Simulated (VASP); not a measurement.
Here is a VASP 6.6.1 calculation.

File POSCAR:

```
PbS
1.0
    0.0000000000      2.9657500000      2.9657500000
    2.9657500000      0.0000000000      2.9657500000
    2.9657500000      2.9657500000      0.0000000000
Pb S
1 1
Direct
    0.0000000000      0.0000000000      0.0000000000
    0.5000000000      0.5000000000      0.5000000000
```

File INCAR.step1:

```
  ALGO = Normal
  EDIFF = 1E-8
  ENCUT = 500
  GGA = PS
  ISMEAR = 0
  LASPH = T
  LCHARG = F
  LREAL = F
  LWAVE = T
  NELM = 60
  PREC = Accurate
  SIGMA = 0.01
```

Contents of INCAR.step2:

```
  ALGO = Exact
  EDIFF = 1E-8
  ENCUT = 500
  GGA = PS
  ISMEAR = 0
  ISTART = 1
  LASPH = T
  LCHARG = F
  LOPTICS = T
  LREAL = F
  LWAVE = T
  NBANDS = 111
  NELM = 1
  PREC = Accurate
  SIGMA = 0.01
```

File INCAR.step3:

```
  ALGO = EVGW0
  EDIFF = 1E-8
  ENCUT = 500
  ENCUTGW = 80.0
  GGA = PS
  ISMEAR = 0
  ISTART = 1
  LASPH = T
  LCHARG = F
  LREAL = F
  LWAVE = F
  NBANDS = 111
  NBANDSGW = 19
  NELMGW = 1
  NOMEGA = 48
  PREC = Accurate
  PRECFOCK = Fast
  SIGMA = 0.01
```

Contents of KPOINTS:

```
k-points
0
Gamma
  4 4 4
```

Potentials or basis: VASP PAW PBE potentials, release 64 (Pb_d_GW, S_GW).

Run with:

```sh
$ cat potpaw_PBE.64/Pb_d_GW/POTCAR potpaw_PBE.64/S_GW/POTCAR > POTCAR
$ cp INCAR.step1 INCAR
$ mpirun -np 1 vasp_std > vasp.out
$ cp INCAR.step2 INCAR
$ mpirun -np 1 vasp_std > vasp.out
$ cp INCAR.step3 INCAR
$ mpirun -np 1 vasp_std > vasp.out
```

What does it give for the quasiparticle gap?

1.19 eV.

Estimate the least direct quasiparticle gap.

1.19 eV.

Estimate the band gap on the k mesh, mean-field level.

0.25 eV, direct.

Caveat: the k points lie up to 0.46 Å⁻¹ apart; screening cutoff and mesh are small and nothing is extrapolated, so the quasiparticle values aren't converged; spin-orbit coupling is left out, which moves the levels of the heavy elements. A k mesh can miss the band edges.

Cost: the VASP run behind this (2 atoms in its input) needed 4.7 min of wall time on one MPI rank of Intel Xeon Platinum 8488C (Sapphire Rapids). The host was shared, so the time is rough.

Refining the calculation:

There is a warning in the output of the VASP run above:

```
Automatic setting of frequency mesh for GW failed. Frequency mesh
properly not suitable for determining QP energies. Consider
increasing number of kpoints.
```

The frequency grid, with NOMEGA = 48 and OMEGAMAX left to VASP, is too coarse for a Kohn–Sham gap of 0.25 eV. The warning speaks of k-points, but it appears when OMEGAMAX/NOMEGA is more than about half the Kohn–Sham gap, and a denser frequency grid ends it on the same k mesh.

The run was repeated with these lines in the INCAR, all else as before:

```
NOMEGA = 256
OMEGAMAX = 30
```

The warning no longer appears. A third run, with NOMEGA = 384, tests whether that is enough.

|  | first run | second run | third run |
| --- | --- | --- | --- |
| quasiparticle gap (eV) | 1.19 | 0.50 | 0.50 |

The coarse grid made the gap 0.69 eV too wide. Refining further doesn't move it, so about 0.50 eV is the value to keep from these settings. The k mesh, the bands and the response cutoff are unchanged, so this says nothing about their convergence.

All runs used VASP 6.6.1, the later ones in a build with local bug fixes that don't change this comparison. The second took 174 s on one core of an Intel Xeon 6975P-C, on a shared host.
